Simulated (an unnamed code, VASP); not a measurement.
EuS in VASP and in the unnamed code

Contents of INCAR:

```
SYSTEM = EuS
  PREC = Accurate
  ENCUT = 520
  EDIFF = 1E-7
  ISMEAR = 0
  SIGMA = 0.01
  LREAL = .FALSE.
  LASPH = .TRUE.
  NELM = 150
  ALGO = Normal
  ISIF = 2
  LWAVE = .FALSE.
  LCHARG = .FALSE.
  ISPIN = 2
  MAGMOM = 7 7 7 7 0 0 0 0
  LORBIT = 11
  LMAXMIX = 6
  LDAU = .TRUE.
  LDAUTYPE = 2
  LDAUL = 3 -1
  LDAUU = 5 0
  LDAUJ = 0 0
  LDAUPRINT = 1
  GGA = PE
  NBANDS = 60
```

KPOINTS

```
regular mesh
0
G
  1 1 1
  0 0 0
```

Contents of POSCAR:

```
EuS
1.0
   11.9100000000      0.0000000000      0.0000000000
    0.0000000000     11.9100000000      0.0000000000
    0.0000000000      0.0000000000     11.9100000000
Eu S
4 4
Direct
    0.6175214100      0.6175214100      0.6175214100
    0.6175214100      0.3827674200      0.3827674200
    0.3827674200      0.6175214100      0.3827674200
    0.3827674200      0.3827674200      0.6175214100
    0.6224550800      0.6224550800      0.3778337500
    0.6224550800      0.3778337500      0.6224550800
    0.3778337500      0.6224550800      0.6224550800
    0.3778337500      0.3778337500      0.3778337500
```

Input for the unnamed code:

```yaml
crystal:
  lattice:
    - [11.91, 0.0, 0.0]
    - [0.0, 11.91, 0.0]
    - [0.0, 0.0, 11.91]
  atoms:
    - { symbol: Eu, position: [0.61752141, 0.61752141, 0.61752141], spin: 7.0 }
    - { symbol: Eu, position: [0.61752141, 0.38276742, 0.38276742], spin: 7.0 }
    - { symbol: Eu, position: [0.38276742, 0.61752141, 0.38276742], spin: 7.0 }
    - { symbol: Eu, position: [0.38276742, 0.38276742, 0.61752141], spin: 7.0 }
    - { symbol: S, position: [0.62245508, 0.62245508, 0.37783375] }
    - { symbol: S, position: [0.62245508, 0.37783375, 0.62245508] }
    - { symbol: S, position: [0.37783375, 0.62245508, 0.62245508] }
    - { symbol: S, position: [0.37783375, 0.37783375, 0.37783375] }
basis:
  ecutwfc: 420
  ecutrho_ratio: 4
kpoints:
  mp_grid: { grid: [1, 1, 1] }
hamiltonian:
  xc: pbe
  hubbard: { sites: [{ species: Eu, l: f, u_eff: 5.0 }] }
scf:
  occupations: { method: gaussian, width: 0.01 }
output:
  forces: true
  eigenvalues: true
  populations: true
  hubbard: { sites: [{ species: Eu, l: f }] }
magnetization:
  spin_polarized: true
```

Alike in both runs: task single point; functional PBE; k mesh 1 × 1 × 1; occupations gaussian, width 0.01 eV; collinear spin; Hubbard terms Eu f U = 5.0 eV.

|  | VASP | unnamed code |
| --- | --- | --- |
| version | VASP 6.6.1 | unnamed code |
| potentials or method | VASP PAW PBE potentials, release 64 (Eu, S), cutoff 520 eV | scalar-relativistic, plane waves, PAW |
| valence electrons in the cell | 92 | 92 |

```csv
,VASP,unnamed code,unnamed code less VASP
rms of the force components (eV/Å),0.395,0.420,+0.0251
net moment per atom (μB),3.50,3.50,0.000
size of the moment on the site where the two differ most (μB),6.75,6.87,+0.118
```

Site moments also hang on the region over which each program counts them. The programs project onto different local orbitals, so the same U acts differently, and such runs can settle in different states. Atom by atom the forces differ by 0.025 eV/Å (rms over components). The unnamed code's warnings: symmetry narrowed by open shell.

Spin-orbit coupling is off throughout.

Time and hardware:

- unnamed code: 12 s of wall time on 4 threads of an AMD EPYC 7R43 (Zen 3), started by `dft run input.yaml --threads 4 --pin off --max-ram 8192MiB --backend cpu --events-out ev --progress --plain --runs-dir out`.

Each run was timed once on a shared host, so it is rough. A run may also have computed things that aren't shown. The unnamed code was a development build. These times show the scale of the cost.

Checking the settings:

The output of the VASP run above holds a warning:

```
Your highest band is occupied at some k-points! Unless you are
performing a calculation for an insulator or semiconductor, without
unoccupied bands, you have included TOO FEW BANDS!! Please increase
the parameter NBANDS in file INCAR to ensure that the highest band
is unoccupied at all k-points. It is always recommended to include
a few unoccupied bands to accelerate the convergence of
molecular-dynamics runs (even for insulators or semiconductors),
since the presence of unoccupied bands improves wavefunction
prediction and helps to suppress 'band-crossings'.
```

With 60 bands the highest one wasn't always empty. A run without an empty band can't tell whether further states should be occupied, and if they should, its results are off.

So the calculation was run again with this line in the INCAR, and nothing else changed:

```
NBANDS = 84
```

The warning no longer appears.

|  | first run | second run |
| --- | --- | --- |
| size of the cell's net moment (μB) | 28.00 | 28.00 |
| largest force on an atom (eV/Å) | 0.807 | 0.807 |

Here the values hardly move, which could only be known by checking.

Both runs used VASP 6.6.1, the later one in a build with local bug fixes.
